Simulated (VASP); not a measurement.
## A slab model of the (0 1 2) face of TiTe2

The cell holds 14 atoms: 10 Te and 4 Ti. Cell: a = 3.777 Å, b = 9.221 Å, c = 25.875 Å, α = 90.0°, β = 90.0°, γ = 90.0°. It derives from TiTe2. Vacuum lies along c.

```yaml
method: PBE, no spin polarisation; plane waves and PAW (Te, Ti) (and 1 further level or step)
program: VASP 6.6.1
settings_of_one_run: PAW datasets (Te, Ti), PAW release PBE 64, 4×2×1 k-mesh, ENCUT 300 eV, ISMEAR 0, SIGMA 0.05 eV
notes: Values taken over the cell’s volume include its vacuum. Spin-orbit coupling is left out, which matters for the heavy elements here. The cell in the plane was kept as given and was not relaxed here.
work_function_of_the_slab: 4.87 eV
polarisability_per_area_of_the_slab_or_monolayer: 0.965 Å
```

The work function is 4.87 eV at the upper face and 5.20 eV at the lower, which was held as cut. The slab's composition differs from the bulk's (TiTe2).

Measured cost of this study's runs, whether or not they are used above (VASP, PBE, Ti2Te5, 14 atoms, k-mesh 4×2×1, cutoff 300 eV), all on 2 MPI ranks of AMD EPYC 9R45 (Zen 5), shared host:

| run | runs | wall time |
| --- | --- | --- |
| relaxation of atoms | 1 | 2 min |
| SCF and DOS | 1 | 71 s |
| SCF | 3 | 55 to 61 s each |

Unfinished runs aren't counted, among them the first leg of a relaxation that had to be continued: 9.5 min for Ti2Te5.

[Lines on the potential files, build, host, timing and source positions are cut from VASP's logs without a mark.]

[Logs are printed without paths, hosts, clocks, repeated set-up lines and the standing remarks that a program may print on its own settings, such as how far it seeks lower states.]

[Hosts, paths, dates, database ids (printed as entryN), source tags and the programs' standing remarks are cut or masked in the printed files.]

[In band tables of VASP the shares of atoms and orbitals are scaled to a sum of 1 inside the atoms' spheres.]

[Runs that stopped without an error message from VASP are left out.]
